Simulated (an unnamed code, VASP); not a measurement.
# WO2: VASP beside the unnamed code, part 2 of 2

One calculation is typed for both programs; each brings its own data sets. How far apart do they land? The cell is taken from a series of runs on this material, whose earlier steps may have relaxed, scaled, displaced or heated it; both programs get it as it stands.

VASP 6.6.1 and the unnamed code.

So far: The structure; VASP: zone-centre phonons, LDA, pair 1.

### Step 3. The unnamed code: zone-centre phonons, LDA, pair 1

Level of this step: the unnamed code beside VASP: Kohn-Sham DFT, plane waves, LDA (unnamed code).

The unnamed code runs on its PAW soft_1 files.

The same cell, functional (in two slightly different forms), mesh and smearing now go to the unnamed code, which takes its cutoff from its data sets.

Input file input.yaml:

```yaml
crystal:
  lattice:
    - [2.8831029965, 0.0, 0.0]
    - [-1.4415514983, 2.4721192442, 0.0]
    - [0.0, 0.0, 28.308]
  atoms:
    - { symbol: W, position: [0.0, 0.0, 0.3532570298] }
    - { symbol: O, position: [0.3358274006, 0.6716548011, 0.3947653266] }
    - { symbol: O, position: [0.6641725994, 0.3283451989, 0.311748733] }
  periodic: [true, true, false]
kpoints:
  mp_grid: { grid: [18, 18, 1] }
hamiltonian:
  xc: lda
  pseudopotentials: { kind: paw, paw: { folder: soft_1 }, xc_functional: pbe }
scf:
  occupations: { method: methfessel_paxton, width: 0.2 }
output:
  eigenvalues: true
phonons:
  method: dfpt
```

On the command line:

```console
$ dft run input.yaml --threads 4 --pin off --max-ram 16384MiB --backend cpu --events-out ev --progress --plain --runs-dir out
```

Numbers of over 12 decimals in the logs are rounded to 6 here.

The log of the run:

```text
Warning: crystal.symmetry: narrowed to the stabiliser of the run's FFT grids — unitary ops 4 → 2. A phonons.method: dfpt run fills in the rows of the dynamical matrix that it does not solve by its symmetry operations, which is exact only for operations that map its FFT grids onto themselves: filled in by any other, the frequencies could depend on the order in which like atoms are typed, or, by more than the grids' own error, on where the crystal sits among the grids' points. Excluded: 2 operations. The run can therefore solve more perturbations, solve them on more k-points, or both, and cost more. [rest of the remark cut]
Engine: dft, x86_64-unknown-linux-gnu
Pseudopotentials: kind: paw
Pseudopotential: W, paw, valence charge 14, recommended cutoff 420 eV (normal), soft_1/W.paw
Pseudopotential: O, paw, valence charge 6, recommended cutoff 420 eV (normal), soft_1/O.paw
Functional definition: SPW92
  exchange = slater_x
  correlation = pw_c
Crystal: 3 atoms, lattice volume = 201.762 Å³
Basis set: ecut = 420 eV, 3947 PW (Γ), exchange–correlation on 40×40×384 points (8 copies of the dense FFT grid, shifted against one another)
Bands: 17, of which v1, the nominal top of the filled ones, is band 13 counted from 1 (12 counted from 0)
Symmetry: 4 space group operations
k-points: 91 of 324 (irreducible under 2 space group operations, time reversal used)
Non-local potential: W, projectors of the file, l = 0: 3, l = 1: 2, l = 2: 2, l = 3: 1
Non-local potential: O, projectors of the file, l = 0: 2, l = 1: 2, l = 2: 1
PAW form: soft (Blöchl's): semilocal exchange-correlation on the pseudo side does not see the compensation charge
PAW frozen core: W, regenerated for the run's functional, and the local potential with it (the file was generated under x = pbe(κ = 0.804, μ = 0.219515), c = pbe(β = 0.066725))
PAW frozen core: O, regenerated for the run's functional, and the local potential with it (the file was generated under x = pbe(κ = 0.804, μ = 0.219515), c = pbe(β = 0.066725))
PAW one-centre angular grid: W, 590 points (default); XC on 64 Gauss nodes
PAW one-centre angular grid: O, 110 points (default); XC on 64 Gauss nodes
Initial density: superposition of atomic densities (neutral atoms: chi_scale 0, normalization atom)
Initial wavefunctions: pseudopotential atomic-orbital guess
Functional: x = slater, c = lda
SCF iter   1: F=—  HF=-11243.334544 eV  |F-HF|=—  |Δ(HF+E_count)|=         —  Δρ=6.75e-2  dr2=9.97e0  ethr=3.10e-3  ⟨swp⟩=11.5  Hψ=13316  notcnv=0
preconditioner: auto → LDOS  [metal: Δε(μ)=0.030 eV  Ē_g=13.347 eV  σ=0.200 eV  W_gap=0.13  n_scr=16 (ndim 8)  ℏωp=11.1 eV  f_vac=0.800  D(μ)=1.47/eV (n_scr^D=10)  β→1.0]
SCF iter   2: F=—  HF=-11241.340088 eV  |F-HF|=—  |Δ(HF+E_count)|=    1.99e0  S|Δr|=    0.00e0  Δρ=3.51e-2  dr2=1.29e0  ethr=3.10e-3  ⟨swp⟩=4.9  Hψ=5931  notcnv=0
SCF iter   3: F=—  HF=-11241.000554 eV  |F-HF|=—  |Δ(HF+E_count)|=   3.40e-1  S|Δr|=    0.00e0  Δρ=9.23e-3  dr2=1.49e-1  ethr=3.10e-3  ⟨swp⟩=4.3  Hψ=4857  notcnv=0
SCF iter   4: F=—  HF=-11240.968607 eV  |F-HF|=—  |Δ(HF+E_count)|=   3.19e-2  S|Δr|=    0.00e0  Δρ=1.75e-3  dr2=5.12e-3  ethr=5.73e-4  ⟨swp⟩=3.3  Hψ=3239  notcnv=0
SCF iter   5: F=—  HF=-11240.968853 eV  |F-HF|=—  |Δ(HF+E_count)|=   2.46e-4  S|Δr|=    0.00e0  Δρ=1.98e-4  dr2=7.02e-5  ethr=1.97e-5  ⟨swp⟩=3.3  Hψ=3538  notcnv=0
SCF iter   6: F=—  HF=-11240.968922 eV  |F-HF|=—  |Δ(HF+E_count)|=   6.87e-5  S|Δr|=    0.00e0  Δρ=3.09e-5  dr2=6.29e-7  ethr=2.70e-7  ⟨swp⟩=3.9  Hψ=3782  notcnv=0
SCF iter   7: F=—  HF=-11240.969023 eV  |F-HF|=—  |Δ(HF+E_count)|=   1.01e-4  S|Δr|=    0.00e0  Δρ=7.52e-6  dr2=8.43e-8  ethr=2.42e-9  ⟨swp⟩=4.0  Hψ=4090  notcnv=0
SCF iter   8: F=—  HF=-11240.969024 eV  |F-HF|=—  |Δ(HF+E_count)|=   6.39e-7  S|Δr|=    0.00e0  Δρ=1.48e-6  dr2=3.73e-9  ethr=3.24e-10  ⟨swp⟩=3.6  Hψ=3269  notcnv=0
SCF iter   9: F=—  HF=-11240.969024 eV  |F-HF|=—  |Δ(HF+E_count)|=   6.01e-8  S|Δr|=    0.00e0  Δρ=2.49e-7  dr2=1.17e-10  ethr=1.44e-11  ⟨swp⟩=3.8  Hψ=3700  notcnv=0
SCF iter  10: F=-11240.969024 eV  HF=-11240.969024 eV  |F-HF|=1.93e-10  |Δ(HF+E_count)|=   3.20e-9  S|Δr|=    0.00e0  Δρ=4.69e-8  dr2=4.04e-12  ethr=1.00e-12  ⟨swp⟩=17.1  Hψ=15058  notcnv=0
SCF 1 converged in 10 iterations: F = -11240.969024 eV  dr2 = 4.04e-12
  greatest PAW one-centre occupation: 0.999 electrons in one spin orbital (limit 2), on the W atom at site 0 (counted from 0), in its partial waves of l = 0
DFPT response loops at Γ: preconditioner auto → none (partly filled bands, converged f_vac=0.812); β = 0.50; Broyden in place of MSR1
SCF converged after 10 iterations
Stability not checked: this state was not tested for a lower state beside it, because cold or Methfessel-Paxton smearing, or corrected tetrahedra, fill the levels in a way that the test cannot read (fill_not_monotonic; see scf.lower_state_search)
Free energy (F): -11240.969024 eV
Harris-Foulkes:  -11240.969024 eV  (|F-HF|=1.93e-10)
Internal energy: -11240.968573 eV  (E = F + TS)
E sigma→0 (E₀):  -11240.968911 eV
Entropy (-TS):   -0.000451 eV (-0.150 meV/atom)
Fermi energy:    -6.205164 eV
--- Per-component energies (eV) ---
  E_band       = -703.664620
  E_kinetic    = 757.236012
  E_local      = -52892.341350  (includes V_loc(G=0)·N_el)
  E_nonlocal   = 89.208419
  E_hartree    = 26004.077751
  E_xc         = -405.525406
  E_vxc        = -411.023431  (∫ρ·V_xc dr)
  E_paw        = -8627.170139  (= ΣΔE_a)
  E_vpaw       = -254.901613  (= ΣTr[D̂ρ^β])
  E_aug_tail   = 0.001761  (compensation charges beyond the density's cutoff)
  E_ewald      = 23833.067290
  E_core_change = 0.477092  (= ΣΔE_core)
  E_smearing   = -0.000451  (= −TS)
  E_closure    = -0.000000  (closes the sum)
  Σ components = -11240.969024   (vs F -11240.969024, Δ=0.00e0)
--- Band table (eV; the first three rows and the last of 91) ---
  k-point 0: bands = [... 9 lower, -10.6294, -9.7815, -9.7331, -6.7991, -6.5929, -5.4258, -2.5452, -1.5846]
  k-point 1: bands = [... 9 lower, -10.5222, -9.9700, -9.8796, -6.6770, -6.6039, -5.4176, -2.3708, -1.7363]
  k-point 2: bands = [... 9 lower, -10.5856, -10.2690, -10.1153, -6.6724, -6.3627, -5.3709, -2.1222, -1.7772]
  k-point 90: bands = [... 9 lower, -12.0154, -11.5848, -10.5150, -6.2878, -5.6437, -3.7254, -1.1052, -0.4671]
--- Phonons (Γ-DFPT): 9 representative perturbations + reference, on 91 of 324 k-points (Σ response iterations 45) ---
  ASR residual: 6.769e-5 → 0.000e0 eV/Å²; symmetrization residual: 5.896e-6 eV/Å²
  The last average, over the group as it would stand without the narrowing to the FFT grids, took up to 1.295e-6 eV/Å² of the zone centre's force constants
  ASR residual per site (eV/Å²): 5.39e-5 6.51e-5 6.77e-5
  Γ frequencies (cm⁻¹): 0.00 0.00 0.00 350.79 353.57 409.90 413.43 579.40 623.99
  non-analytic LO–TO correction: not included (Born effective charges unavailable; polar crystals: no LO–TO splitting at Γ)
```

The job ended after 26 s (4 threads of AMD EPYC 9R45 (Zen 5), shared host; peak memory 1.2 GiB).

### Step 4. Comparison

Known differences besides the potentials themselves: the two LDA forms differ slightly; the unnamed code cuts the interaction across the vacuum, VASP repeats the sheet with a dipole correction (LDIPOL); the data sets hold 26 valence electrons in the unnamed code (on its PAW soft_1 files) and 18 in VASP; the cutoff is 420 eV in the unnamed code and 600 eV in VASP; VASP's log shows a relativistic correction to its local exchange, the unnamed code's none. Total energies have different zeros and are not compared.

Compared:

```csv
quantity,unnamed code,VASP,difference
frequency 8 of the sorted lists (cm⁻¹),579.4,637.6,-58.2
```

That frequency is where the two lists differ most. Here are all the zone-centre modes by rising frequency (cm⁻¹; imaginary ones negative). Three are rigid translations and should lie at zero:

```csv
program,modes
unnamed code,"0.0, 0.0, 0.0, 350.8, 353.6, 409.9, 413.4, 579.4, 624.0"
VASP,"-36.1, -0.4, -0.1, 365.7, 369.0, 421.2, 424.9, 637.6, 646.6"
```

Not compared: the zone-centre modes one by one (VASP has an acoustic mode far from zero). Where the cell holds vacuum, a pressure given here is an average over it and none of the material.

### Step 5. VASP: zone-centre phonons, LDA, pair 2

Second derivatives magnify differences that forces hide, and they need a tight electronic threshold.

Input file INCAR:

```
SYSTEM = WO2
PREC = Accurate
ENCUT = 600
EDIFF = 1E-08
NELM = 120
ISMEAR = 1
SIGMA = 0.2
LREAL = .FALSE.
ALGO = Normal
GGA = CA
NBANDS = 15
LASPH = .TRUE.
LORBIT = 11
LWAVE = .FALSE.
LCHARG = .FALSE.
ISIF = 2
LDIPOL = .TRUE.
IDIPOL = 3
DIPOL = 0.5 0.5 0.353
LVHAR = .TRUE.
IBRION = 8
GGA_COMPAT = .FALSE.
NELMDL = -8
KPAR = 2
```

Input file POSCAR:

```
WO2
1.0
    2.8545574223      0.0000000000      0.0000000000
   -1.4272787112      2.4968404367      0.0000000000
    0.0000000000      0.0000000000     28.3080000000
W O
1 2
Direct
    0.0000000000      0.0000000000      0.3532570298
    0.3308254567      0.6616509134      0.3947647050
    0.6691745433      0.3383490866      0.3117493546
```

Input file KPOINTS:

```
Automatic mesh
0
Gamma
18 18 1
0 0 0
```

PAW data sets: W and O (LDA family, release 64).

On the command line:

```console
$ mpirun -np 2 vasp_std
```

The log of the run:

```text
[... set-up lines as in an earlier step ...]
 entering main loop
       N       E                     dE             d eps       ncg     rms          rms(c)
DAV:   1     0.172901766878E+03    0.17290E+03   -0.69821E+03  2762   0.981E+02
DAV:   2    -0.123934645414E+02   -0.18530E+03   -0.17119E+03  4801   0.213E+02
DAV:   3    -0.346802850223E+02   -0.22287E+02   -0.22013E+02  3824   0.962E+01
DAV:   4    -0.350578137427E+02   -0.37753E+00   -0.37498E+00  3643   0.147E+01
[...]
DAV:  27    -0.303997619632E+02   -0.26772E-07   -0.14898E-10  2520   0.752E-05    0.598E-05
DAV:  28    -0.303997619792E+02   -0.15977E-07   -0.47540E-11  2688   0.525E-05    0.890E-06
DAV:  29    -0.303997619814E+02   -0.22753E-08    0.29869E-11  2961   0.264E-05
   1 F= -.30399762E+02 E0= -.30399483E+02  d E =-.835628E-03
 Linear response reoptimize wavefunctions to high precision
DAV:   1    -0.303997619821E+02   -0.65802E-09    0.45731E-11  3255   0.133E-05
DAV:   2    -0.303997619821E+02    0.27285E-11    0.49711E-11  2667   0.429E-06
 Linear response DOF=           6
 Linear response progress:
[...]
RMM:  12    -0.347919195173E+00    0.12636E-07   -0.99651E-09  4976   0.189E-05    0.258E-06
RMM:  13    -0.347919218726E+00   -0.23553E-07   -0.34885E-09  4807   0.173E-05    0.138E-06
RMM:  14    -0.347919215422E+00    0.33045E-08   -0.11301E-09  4970   0.209E-05    0.701E-07
 first order change of Fermi-energy  -0.10817E+00
 force on displaced ion       2 direction 2 :   0.000  -8.758   0.005
 Linear response progress:
  Degree of freedom:   6/  6
       N       E                     dE             d eps       ncg     rms          rms(c)
RMM:   1    -0.433572334886E+00   -0.43357E+00    0.16429E-01  6635   0.470E+00
RMM:   2    -0.389006044275E+00    0.44566E-01   -0.17662E-02  4648   0.110E+00    0.667E-01
RMM:   3    -0.388569985876E+00    0.43606E-03   -0.11773E-02  4504   0.665E-01    0.434E-01
RMM:   4    -0.387596328999E+00    0.97366E-03   -0.39795E-03  4596   0.416E-01    0.270E-01
[...]
RMM:  17    -0.388219501544E+00    0.57839E-06   -0.16670E-08  5038   0.842E-05    0.412E-06
RMM:  18    -0.388219298983E+00    0.20256E-06   -0.19260E-08  5060   0.624E-05    0.212E-06
RMM:  19    -0.388219303043E+00   -0.40596E-08   -0.55279E-09  4860   0.334E-05    0.139E-06
 first order change of Fermi-energy  -0.27913E+01
 force on displaced ion       2 direction 3 :  -0.000   0.016 -22.918
 Linear response finished
```

From OUTCAR (step 5):

```text
  Total       -0.1673156     -0.1833185      0.2779122      0.0000000      0.0060368     -0.0000000
  in kB       -1.3286427     -1.4557212      2.2068834      0.0000000      0.0479375     -0.0000000
  external PRESSURE =      -0.1924935 kB  Pullay stress =       0.0000000 kB

 POSITION                                       TOTAL-FORCE (eV/Angst)
 -----------------------------------------------------------------------------------
      0.00000      0.00000     10.00000         0.000000      0.000000      0.000000
     -0.00000      1.65204     11.17500        -0.000000      0.002310      0.154853
      1.42728      0.84480      8.82500         0.000000     -0.002310     -0.154853
 -----------------------------------------------------------------------------------
    total drift:                                0.000000     -0.000004     -0.000020

[... 1 part as in an earlier step ...]

[... 1 further part left out ...]
```

### Step 6. The unnamed code: zone-centre phonons, LDA, pair 2

The same cell, functional (in two slightly different forms), mesh and smearing now go to the unnamed code, which takes its cutoff from its data sets.

The cell is taken from a series of runs on this material, whose earlier steps may have relaxed, scaled, displaced or heated it; both programs get it as it stands.

input.yaml, the sections that differ from step 3:

```yaml
crystal:
  lattice:
    - [2.8545574223, 0.0, 0.0]
    - [-1.4272787112, 2.4968404367, 0.0]
    - [0.0, 0.0, 28.308]
  atoms:
    - { symbol: W, position: [0.0, 0.0, 0.3532570298] }
    - { symbol: O, position: [0.3308254567, 0.6616509134, 0.394764705] }
    - { symbol: O, position: [0.6691745433, 0.3383490866, 0.3117493546] }
  periodic: [true, true, false]
# kpoints, hamiltonian, scf, output, phonons: as in step 3
```

On the command line:

```console
$ dft run input.yaml --threads 4 --pin off --max-ram 16384MiB --backend cpu --events-out ev --progress --plain --runs-dir out
```

The log of the run:

```text
[...]
Crystal: 3 atoms, lattice volume = 201.762 Å³
Basis set: ecut = 420 eV, 3955 PW (Γ), exchange–correlation on 40×40×384 points (8 copies of the dense FFT grid, shifted against one another)
Bands: 17, of which v1, the nominal top of the filled ones, is band 13 counted from 1 (12 counted from 0)
Symmetry: 4 space group operations
[...]
k-point 2: bands = [... 9 lower, -10.6561, -10.2820, -10.0528, -6.8427, -6.1716, -5.3491, -2.1640, -1.7022]
  k-point 90: bands = [... 9 lower, -12.0967, -11.5461, -10.5021, -6.2716, -5.6826, -3.4572, -1.0762, -0.4576]
[...]
ASR residual: 2.530e-5 → 0.000e0 eV/Å²; symmetrization residual: 6.154e-6 eV/Å²
[...]
ASR residual per site (eV/Å²): 2.53e-5 1.74e-5 1.36e-5
  Γ frequencies (cm⁻¹): 0.00 0.00 0.00 350.66 353.64 405.86 416.37 579.41 623.90
[...]
[key lines of the parts left out:]
SCF converged after 10 iterations
Free energy (F): -11240.969110 eV
Fermi energy:    -6.205229 eV
```

Run time: 25 s. Hardware: 4 threads of AMD EPYC 9R45 (Zen 5), shared host; peak memory 1.2 GiB.

### Step 7. Comparison

What differs besides the data sets and the points named for the pairs above, as far as they apply: the data sets hold 26 valence electrons in the unnamed code (on its PAW soft_1 files) and 18 in VASP. Total energies have different zeros and are not compared.

Both answers:

```csv
quantity,unnamed code,VASP,difference
frequency 8 of the sorted lists (cm⁻¹),579.4,637.1,-57.7
```

That frequency is where the two lists differ most. Here are all the zone-centre modes by rising frequency (cm⁻¹; imaginary ones negative). Three are rigid translations and should lie at zero:

```csv
program,modes
unnamed code,"0.0, 0.0, 0.0, 350.7, 353.6, 405.9, 416.4, 579.4, 623.9"
VASP,"-36.1, -0.6, -0.1, 367.7, 368.1, 420.6, 426.7, 637.1, 647.9"
```

Not compared: the zone-centre modes one by one (VASP has an acoustic mode far from zero). Where the cell holds vacuum, a pressure given here is an average over it and none of the material.

### Step 8. Results

```
difference in frequency 8 of the sorted lists (zone-centre phonons, LDA, pair 1) : -58 cm⁻¹
difference in frequency 8 of the sorted lists (zone-centre phonons, LDA, pair 2) : -58 cm⁻¹
```

The difference in frequency 8 of the sorted lists is -58 cm⁻¹ (zone-centre phonons, LDA, pair 1). The data sets hold unlike numbers of valence electrons (26 in the unnamed code and 18 in VASP), so part of the differences may come from the potentials. What causes the difference of the zone-centre phonons, LDA, pair 1 pair stays open here. What causes the difference of the zone-centre phonons, LDA, pair 2 pair stays open here. Such differences can come from data sets, numerical settings and the points named under the comparisons, not from the functional's error against experiment.

### Rerun: the dipole correction in a response run

The input of VASP's phonon run in step 5 combines linear response (IBRION = 8) with the dipole correction (LDIPOL). VASP doesn't warn of that, but in this version the combination can spoil the modes that move atoms along the normal. The modes show it: a free slab can be moved in any direction at no cost, so three of them must be zero, yet only two lie within 10 cm⁻¹ of zero.

The rerun leaves the dipole correction out. Changes to INCAR:

```diff
-LDIPOL = .TRUE.
-IDIPOL = 3
-DIPOL = 0.5 0.5 0.353
-LVHAR = .TRUE.
-KPAR = 2
+KPAR = 8
```

KPAR shares the k points among the ranks. Before and after:

| run | LDIPOL |
| --- | --- |
| first run | on |
| rerun | off |
| finite displacements | on |

The modes in cm⁻¹, with imaginary ones negative and each column sorted, so that a row need not be the same vibration throughout:

| no. | first run | rerun | finite displacements | unnamed code, unchanged |
| --- | --- | --- | --- | --- |
| 1 | -36.1 | -0.7 | -0.2 | 0.0 |
| 2 | -0.6 | -0.1 | -0.2 | 0.0 |
| 3 | -0.1 | 0.0 | -0.2 | 0.0 |
| 4 | 367.7 | 367.7 | 366.0 | 350.7 |
| 5 | 368.1 | 368.1 | 368.2 | 353.6 |
| 6 | 420.6 | 420.6 | 419.0 | 405.9 |
| 7 | 426.7 | 426.7 | 427.8 | 416.4 |
| 8 | 637.1 | 588.8 | 589.8 | 579.4 |
| 9 | 647.9 | 634.7 | 635.0 | 623.9 |

Finite displacements (IBRION = 6) are an independent check, and do work with the dipole correction. Row by row, the rerun and that check differ by at most 1.7 cm⁻¹. The first run was on 2 MPI ranks of Intel Xeon Platinum 8259CL at 2.50GHz (Skylake/Cascade Lake), shared host. The new runs used another build of VASP 6.6.1, on 8 MPI ranks of AMD EPYC (Zen 4) in a virtual machine, shared host.

Other runs of this study shared this setting, and were rerun too (modes are numbered from the lowest):

| run | quantity | first | rerun |
| --- | --- | --- | --- |
| LDA phonon run, first cell vector 2.883 Å | mode 1 (cm⁻¹) | -36.1 | -0.5 |
|  | mode 8 (cm⁻¹) | 637.6 | 587.3 |

Row by row, the first run and the rerun differ most at no. 1 (-36.1 against -0.7 cm⁻¹), no. 8 (637.1 against 588.8 cm⁻¹) and no. 9 (647.9 against 634.7 cm⁻¹). Row by row, the rerun and the unnamed code differ most at no. 4 (367.7 against 350.7 cm⁻¹), no. 5 (368.1 against 353.6 cm⁻¹) and no. 6 (420.6 against 405.9 cm⁻¹). The new values replace the first ones. The other numbers above are still those of the first settings.

[Lines on the potential files, build, host, timing and source positions are cut from VASP's logs without a mark.]

[Logs are printed without paths, hosts, clocks, repeated set-up lines and the standing remarks that a program may print on its own settings, such as how far it seeks lower states.]

[Hosts, paths, dates, database ids (printed as entryN), source tags and the programs' standing remarks are cut or masked in the printed files.]

[VASP runs that did not converge can be left out without a line of their own.]
